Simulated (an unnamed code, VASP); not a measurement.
# Cross-check of SnCl2 between VASP and the unnamed code, part 2 of 3

One calculation is typed for both programs; each brings its own data sets. How far apart do they land? The cell is taken from a series of runs on this material, whose earlier steps may have relaxed, scaled, displaced or heated it; both programs get it as it stands.

VASP 6.6.1 and the unnamed code.

So far: Set-up; the unnamed code: zone-centre phonons, LDA.

### 3. VASP: zone-centre phonons, LDA

Level of this step: LDA; plane waves and PAW (Sn_d, Cl) (VASP).

The same cell, functional (in two slightly different forms) and mesh now go to VASP, with its own data sets.

Lines of VASP's logs that name or quote its potential files are left out.

File INCAR:

```
SYSTEM = SnCl2
PREC = Accurate
ENCUT = 500
EDIFF = 1E-08
NELM = 120
ISMEAR = 0
SIGMA = 0.01
LREAL = .FALSE.
ALGO = Normal
GGA = CA
NBANDS = 20
LORBIT = 11
LWAVE = .FALSE.
LCHARG = .FALSE.
ISIF = 2
LDIPOL = .TRUE.
IDIPOL = 3
DIPOL = 0.5 0.5 0.342
LVHAR = .TRUE.
IBRION = 8
LEPSILON = .TRUE.
LASPH = .TRUE.
GGA_COMPAT = .FALSE.
EFERMI = MIDGAP
NELMDL = -8
KPAR = 2
```

File POSCAR:

```
SnCl2
1.0
    4.1359134386      0.0000000000      0.0000000000
   -2.0679567193      3.5818061056      0.0000000000
    0.0000000000      0.0000000000     29.2000000000
Sn Cl
1 2
Direct
    0.0000000000      0.0000000000      0.3424657534
    0.3333333333      0.6666666667      0.3934220524
    0.6666666667      0.3333333333      0.2915094544
```

File KPOINTS:

```
Automatic mesh
0
Gamma
6 6 1
0 0 0
```

Potentials, in the order of the species: Sn_d and Cl (LDA family, release 64).

The run is started by

```bash
mpirun -np 2 vasp_std
```

Output:

```text
[banner, memory and clock lines left out]
running    2 mpi-ranks, on    1 nodes
 distrk:  each k-point on    1 cores,    2 groups
 distr:  one band on    1 cores,    1 groups

 POSCAR found type information on POSCAR SnCl
 POSCAR found :  2 types and       3 ions
 LDA part: xc-table for (Slater(with rela. corr.)+CA(PZ))
 , standard interpolation
 POSCAR, INCAR and KPOINTS ok, starting setup
 FFT: planning ... GRIDC
 FFT: planning ... GRID_SOFT
 FFT: planning ... GRID
 WAVECAR not read
 entering main loop
       N       E                     dE             d eps       ncg     rms          rms(c)
DAV:   1     0.215790609655E+03    0.21579E+03   -0.10844E+04   336   0.999E+02
DAV:   2     0.261374287376E+02   -0.18965E+03   -0.18412E+03   384   0.221E+02
DAV:   3    -0.108373810842E+02   -0.36975E+02   -0.36664E+02   356   0.101E+02
DAV:   4    -0.120581886258E+02   -0.12208E+01   -0.12181E+01   352   0.245E+01
DAV:   5    -0.120895906122E+02   -0.31402E-01   -0.31398E-01   352   0.427E+00
DAV:   6    -0.120907814693E+02   -0.11909E-02   -0.11909E-02   372   0.833E-01
DAV:   7    -0.120908541576E+02   -0.72688E-04   -0.72688E-04   400   0.179E-01
DAV:   8    -0.120908545826E+02   -0.42504E-06   -0.42472E-06   372   0.142E-02    0.581E+00
DAV:   9    -0.116598074095E+02    0.43105E+00   -0.11773E+00   416   0.682E+00    0.357E+00
DAV:  10    -0.116368939460E+02    0.22913E-01   -0.22034E-01   324   0.234E+00    0.126E+00
DAV:  11    -0.116332328336E+02    0.36611E-02   -0.30569E-02   308   0.132E+00    0.184E-01
DAV:  12    -0.116331933588E+02    0.39475E-04   -0.19713E-03   340   0.307E-01    0.891E-02
DAV:  13    -0.116333341801E+02   -0.14082E-03   -0.24234E-04   352   0.765E-02    0.478E-02
DAV:  14    -0.116335320126E+02   -0.19783E-03   -0.81307E-05   368   0.549E-02    0.958E-03
[...]
DAV:  22    -0.116338583821E+02   -0.60742E-06   -0.52633E-08   284   0.985E-04    0.552E-04
DAV:  23    -0.116338585478E+02   -0.16572E-06   -0.80630E-09   288   0.387E-04    0.215E-04
DAV:  24    -0.116338587043E+02   -0.15644E-06   -0.22003E-09   244   0.386E-04    0.697E-05
DAV:  25    -0.116338588838E+02   -0.17949E-06   -0.22517E-09   228   0.212E-04    0.132E-04
DAV:  26    -0.116338589390E+02   -0.55253E-07    0.30312E-10   252   0.121E-04    0.962E-05
DAV:  27    -0.116338589911E+02   -0.52109E-07    0.56793E-10   204   0.615E-05    0.232E-05
DAV:  28    -0.116338590079E+02   -0.16770E-07    0.62184E-10   228   0.599E-05    0.448E-05
DAV:  29    -0.116338590120E+02   -0.40700E-08    0.72431E-10   200   0.307E-05
   1 F= -.11633859E+02 E0= -.11633859E+02  d E =0.000000E+00
 Linear response reoptimize wavefunctions to high precision
DAV:   1    -0.116338590173E+02   -0.53069E-08    0.71167E-10   220   0.227E-05
DAV:   2    -0.116338590173E+02    0.32742E-10    0.73666E-10   208   0.843E-06
 Linear response G [H, r] |phi>, progress :
  Direction:   1
       N       E                     dE             d eps       ncg     rms
RMM:   1    -0.748967058452E+02   -0.74897E+02    0.46514E+02   410   0.216E+02
RMM:   2    -0.882837609008E+02   -0.13387E+02   -0.63561E+01   566   0.411E+01
RMM:   3    -0.890072472593E+02   -0.72349E+00   -0.27781E+00   546   0.117E+01
RMM:   4    -0.890221959738E+02   -0.14949E-01   -0.23306E-01   576   0.332E+00
RMM:   5    -0.890256298416E+02   -0.34339E-02   -0.55547E-02   613   0.114E+00
RMM:   6    -0.890247640280E+02    0.86581E-03   -0.59018E-03   609   0.415E-01
RMM:   7    -0.890248898266E+02   -0.12580E-03   -0.16229E-03   623   0.155E-01
RMM:   8    -0.890248969280E+02   -0.71014E-05   -0.16944E-04   626   0.632E-02
RMM:   9    -0.890249009925E+02   -0.40645E-05   -0.11616E-04   631   0.242E-02
RMM:  10    -0.890249033444E+02   -0.23519E-05    0.68726E-05   609   0.127E-02
RMM:  11    -0.890249030092E+02    0.33525E-06   -0.60851E-05   579   0.674E-03
RMM:  12    -0.890249029421E+02    0.67038E-07    0.38173E-05   549   0.405E-03
RMM:  13    -0.890249029976E+02   -0.55476E-07   -0.12472E-05   527   0.266E-03
RMM:  14    -0.890249031524E+02   -0.15475E-06    0.11391E-05   445   0.205E-03
RMM:  15    -0.890249026889E+02    0.46349E-06   -0.18545E-05   402   0.162E-03
RMM:  16    -0.890249041113E+02   -0.14224E-05   -0.68502E-07   385   0.144E-03
RMM:  17    -0.890249027923E+02    0.13190E-05   -0.20633E-05   366   0.135E-03
[...]
RMM:   8    -0.153905232200E+00    0.25430E-02   -0.16789E-03   559   0.136E-01    0.245E-02
RMM:   9    -0.152947271400E+00    0.95796E-03   -0.30444E-04   538   0.597E-02    0.177E-02
RMM:  10    -0.152379649649E+00    0.56762E-03   -0.32400E-04   548   0.448E-02    0.757E-03
RMM:  11    -0.152187533249E+00    0.19212E-03   -0.16426E-04   549   0.193E-02    0.446E-03
RMM:  12    -0.152102000140E+00    0.85533E-04   -0.82729E-05   557   0.149E-02    0.449E-03
RMM:  13    -0.152110729849E+00   -0.87297E-05    0.13484E-05   567   0.677E-03    0.132E-03
RMM:  14    -0.152183002453E+00   -0.72273E-04   -0.50313E-05   565   0.584E-03    0.933E-04
RMM:  15    -0.152209716419E+00   -0.26714E-04   -0.43327E-05   568   0.163E-03    0.473E-04
RMM:  16    -0.152280350276E+00   -0.70634E-04   -0.38232E-06   533   0.183E-03    0.192E-04
RMM:  17    -0.152308987451E+00   -0.28637E-04    0.56153E-06   516   0.879E-04    0.145E-04
[...]
first order change of Fermi-energy   0.10809E-04
 force on displaced ion       1 direction 1 :  -0.922   0.000   0.000
 Born effective charge ion    1 direction 1 :   4.218   0.000   0.000
 Linear response progress:
  Degree of freedom:   2/  4
       N       E                     dE             d eps       ncg     rms          rms(c)
RMM:   1    -0.251879163085E+00   -0.25188E+00    0.47364E-01   428   0.102E+01
RMM:   2    -0.245995204578E+00    0.58840E-02   -0.30519E-02   533   0.112E+00    0.336E-01
RMM:   3    -0.232479116327E+00    0.13516E-01   -0.12318E-02   533   0.571E-01    0.227E-01
RMM:   4    -0.231771102175E+00    0.70801E-03   -0.17574E-03   583   0.199E-01    0.139E-01
RMM:   5    -0.231556291537E+00    0.21481E-03   -0.14951E-03   577   0.143E-01    0.535E-02
RMM:   6    -0.231758312329E+00   -0.20202E-03   -0.21703E-04   596   0.662E-02    0.289E-02
RMM:   7    -0.231963570264E+00   -0.20526E-03   -0.49078E-05   547   0.366E-02    0.794E-03
RMM:   8    -0.232051023044E+00   -0.87453E-04   -0.35883E-05   543   0.230E-02    0.510E-03
RMM:   9    -0.232105634496E+00   -0.54611E-04   -0.14121E-05   595   0.118E-02    0.214E-03
RMM:  10    -0.232152256363E+00   -0.46622E-04   -0.63123E-06   563   0.823E-03    0.189E-03
RMM:  11    -0.232174260876E+00   -0.22005E-04   -0.65143E-06   569   0.632E-03    0.950E-04
RMM:  12    -0.232171152832E+00    0.31080E-05   -0.31951E-06   581   0.308E-03    0.513E-04
RMM:  13    -0.232169251843E+00    0.19010E-05   -0.12327E-06   576   0.239E-03    0.356E-04
RMM:  14    -0.232168515131E+00    0.73671E-06   -0.12383E-06   587   0.914E-04    0.213E-04
RMM:  15    -0.232165384275E+00    0.31309E-05   -0.19230E-07   593   0.754E-04    0.135E-04
RMM:  16    -0.232163656230E+00    0.17280E-05   -0.34951E-07   577   0.331E-04    0.109E-04
RMM:  17    -0.232161956015E+00    0.17002E-05   -0.25720E-07   583   0.256E-04    0.265E-05
RMM:  18    -0.232161354355E+00    0.60166E-06   -0.14515E-07   581   0.108E-04    0.119E-05
RMM:  19    -0.232160763533E+00    0.59082E-06    0.14271E-08   547   0.921E-05    0.160E-05
RMM:  20    -0.232160675746E+00    0.87787E-07    0.18645E-08   573   0.431E-05    0.521E-06
RMM:  21    -0.232160643218E+00    0.32528E-07   -0.61164E-08   575   0.227E-05    0.224E-06
RMM:  22    -0.232160639227E+00    0.39906E-08   -0.47751E-08   555   0.145E-05    0.153E-06
 first order change of Fermi-energy   0.30821E+00
 force on displaced ion       1 direction 3 :   0.000  -0.000   2.060
 Born effective charge ion    1 direction 3 :  -0.000  -0.000   2.479
 Linear response progress:
  Degree of freedom:   3/  4
       N       E                     dE             d eps       ncg     rms          rms(c)
RMM:   1    -0.186719790361E+00   -0.18672E+00    0.30465E-02  1807   0.226E+00
RMM:   2    -0.186117905107E+00    0.60189E-03   -0.33096E-03  1461   0.435E-01    0.824E-02
RMM:   3    -0.186479372464E+00   -0.36147E-03   -0.29948E-04  1453   0.137E-01    0.338E-02
RMM:   4    -0.186759114623E+00   -0.27974E-03   -0.10433E-04  1465   0.667E-02    0.965E-03
RMM:   5    -0.186803852879E+00   -0.44738E-04   -0.20682E-05  1568   0.297E-02    0.482E-03
RMM:   6    -0.186785447454E+00    0.18405E-04   -0.38865E-06  1591   0.101E-02    0.146E-03
RMM:   7    -0.186789805560E+00   -0.43581E-05   -0.82565E-07  1628   0.476E-03    0.105E-03
RMM:   8    -0.186792593119E+00   -0.27876E-05   -0.19677E-07  1569   0.132E-03    0.475E-04
RMM:   9    -0.186792878957E+00   -0.28584E-06    0.33263E-06  1621   0.611E-04    0.718E-05
RMM:  10    -0.186793213643E+00   -0.33469E-06    0.11877E-06  1616   0.195E-04    0.150E-05
RMM:  11    -0.186793186495E+00    0.27148E-07    0.69332E-07  1687   0.613E-05    0.687E-06
RMM:  12    -0.186793187265E+00   -0.77024E-09    0.13396E-07  1635   0.310E-05    0.261E-06
RMM:  13    -0.186793184634E+00    0.26309E-08   -0.12472E-08  1628   0.167E-05    0.719E-07
 first order change of Fermi-energy   0.31812E-04
 force on displaced ion       2 direction 1 :  -1.782   0.000   0.001
 Born effective charge ion    2 direction 1 :  -2.111   0.000  -0.000
 Linear response progress:
  Degree of freedom:   4/  4
       N       E                     dE             d eps       ncg     rms          rms(c)
RMM:   1    -0.239448008830E+00   -0.23945E+00   -0.12387E-01   655   0.233E+00
RMM:   2    -0.214520266495E+00    0.24928E-01   -0.96576E-03   544   0.550E-01    0.201E-01
RMM:   3    -0.213601789135E+00    0.91848E-03   -0.18034E-03   529   0.218E-01    0.691E-02
RMM:   4    -0.213634943779E+00   -0.33155E-04   -0.25009E-04   559   0.870E-02    0.329E-02
RMM:   5    -0.213766102894E+00   -0.13116E-03   -0.44349E-05   561   0.321E-02    0.147E-02
RMM:   6    -0.213900637687E+00   -0.13453E-03   -0.10684E-05   554   0.182E-02    0.553E-03
RMM:   7    -0.213962878131E+00   -0.62240E-04   -0.18071E-06   548   0.797E-03    0.218E-03
RMM:   8    -0.214023044220E+00   -0.60166E-04   -0.24738E-06   531   0.593E-03    0.104E-03
RMM:   9    -0.214050527252E+00   -0.27483E-04   -0.20968E-06   536   0.369E-03    0.665E-04
RMM:  10    -0.214071346067E+00   -0.20819E-04    0.15069E-06   550   0.225E-03    0.369E-04
RMM:  11    -0.214076726238E+00   -0.53802E-05   -0.83480E-07   569   0.149E-03    0.222E-04
RMM:  12    -0.214078248975E+00   -0.15227E-05    0.26598E-06   572   0.857E-04    0.121E-04
RMM:  13    -0.214077367127E+00    0.88185E-06   -0.27084E-06   549   0.711E-04    0.657E-05
RMM:  14    -0.214076068185E+00    0.12989E-05   -0.70511E-07   556   0.313E-04    0.370E-05
[...]
RMM:  19    -0.214072542155E+00    0.95916E-07   -0.67262E-08   566   0.335E-05    0.229E-06
RMM:  20    -0.214072553379E+00   -0.11225E-07   -0.39183E-08   525   0.150E-05    0.126E-06
RMM:  21    -0.214072614319E+00   -0.60939E-07    0.33825E-08   516   0.141E-05    0.126E-06
RMM:  22    -0.214072626360E+00   -0.12041E-07   -0.23000E-08   513   0.829E-06    0.930E-07
RMM:  23    -0.214072674265E+00   -0.47905E-07   -0.44644E-09   525   0.808E-06    0.456E-07
RMM:  24    -0.214072698706E+00   -0.24442E-07   -0.76220E-10   500   0.629E-06    0.248E-07
RMM:  25    -0.214072709998E+00   -0.11291E-07   -0.61425E-09   398   0.539E-06    0.110E-07
RMM:  26    -0.214072711503E+00   -0.15050E-08   -0.37677E-09   369   0.515E-06    0.577E-08
 first order change of Fermi-energy  -0.81615E+00
 force on displaced ion       2 direction 3 :   0.000   0.000  -6.281
 Born effective charge ion    2 direction 3 :  -0.000   0.000   0.755
 Born effective charges drift removed
 Linear response finished
```

### Rerun: the dipole correction in a response run

The input of VASP's phonon run in step 3 combines linear response (IBRION = 8) with the dipole correction (LDIPOL). VASP doesn't warn of that, but in this version the combination can spoil the modes that move atoms along the normal. The modes show it: a free slab can be moved in any direction at no cost, so three of them must be zero, yet only two lie within 10 cm⁻¹ of zero.

The rerun leaves the dipole correction out. Changes to INCAR:

```diff
-LDIPOL = .TRUE.
-IDIPOL = 3
-DIPOL = 0.5 0.5 0.342
-LVHAR = .TRUE.
```

The runs side by side:

| run | LDIPOL |
| --- | --- |
| first run | on |
| rerun | off |
| finite displacements | on |

The modes in cm⁻¹, with imaginary ones negative and each column sorted, so that a row need not be the same vibration throughout:

| no. | first run | rerun | finite displacements |
| --- | --- | --- | --- |
| 1 | -105.2 | -0.5 | -0.7 |
| 2 | -0.5 | -0.5 | -0.7 |
| 3 | -0.5 | -0.3 | -0.3 |
| 4 | 74.5 | 74.5 | 74.5 |
| 5 | 74.5 | 74.5 | 74.5 |
| 6 | 154.6 | 154.6 | 154.7 |
| 7 | 154.6 | 154.6 | 154.7 |
| 8 | 178.0 | 177.5 | 177.5 |
| 9 | 266.5 | 211.2 | 212.8 |

Finite displacements (IBRION = 6) are an independent check, and do work with the dipole correction. Row by row, the rerun and that check differ by at most 1.6 cm⁻¹. The first run was on 2 MPI ranks of AMD EPYC 9R45 (Zen 5), shared host. The new runs used another build of VASP 6.6.1, on 4 MPI ranks of AMD EPYC (Zen 4) in a virtual machine, shared host.

Row by row, the first run and the rerun differ most at no. 1 (-105.2 against -0.5 cm⁻¹) and no. 9 (266.5 against 211.2 cm⁻¹). The new values replace the first ones. The other numbers above are still those of the first settings.

[end of part 2 of 3]

[Lines on the potential files, build, host, timing and source positions are cut from VASP's logs without a mark.]

[Logs are printed without paths, hosts, clocks, repeated set-up lines and the standing remarks that a program may print on its own settings, such as how far it seeks lower states.]

[Hosts, paths, dates, database ids (printed as entryN), source tags and the programs' standing remarks are cut or masked in the printed files.]

[VASP runs that did not converge can be left out without a line of their own.]
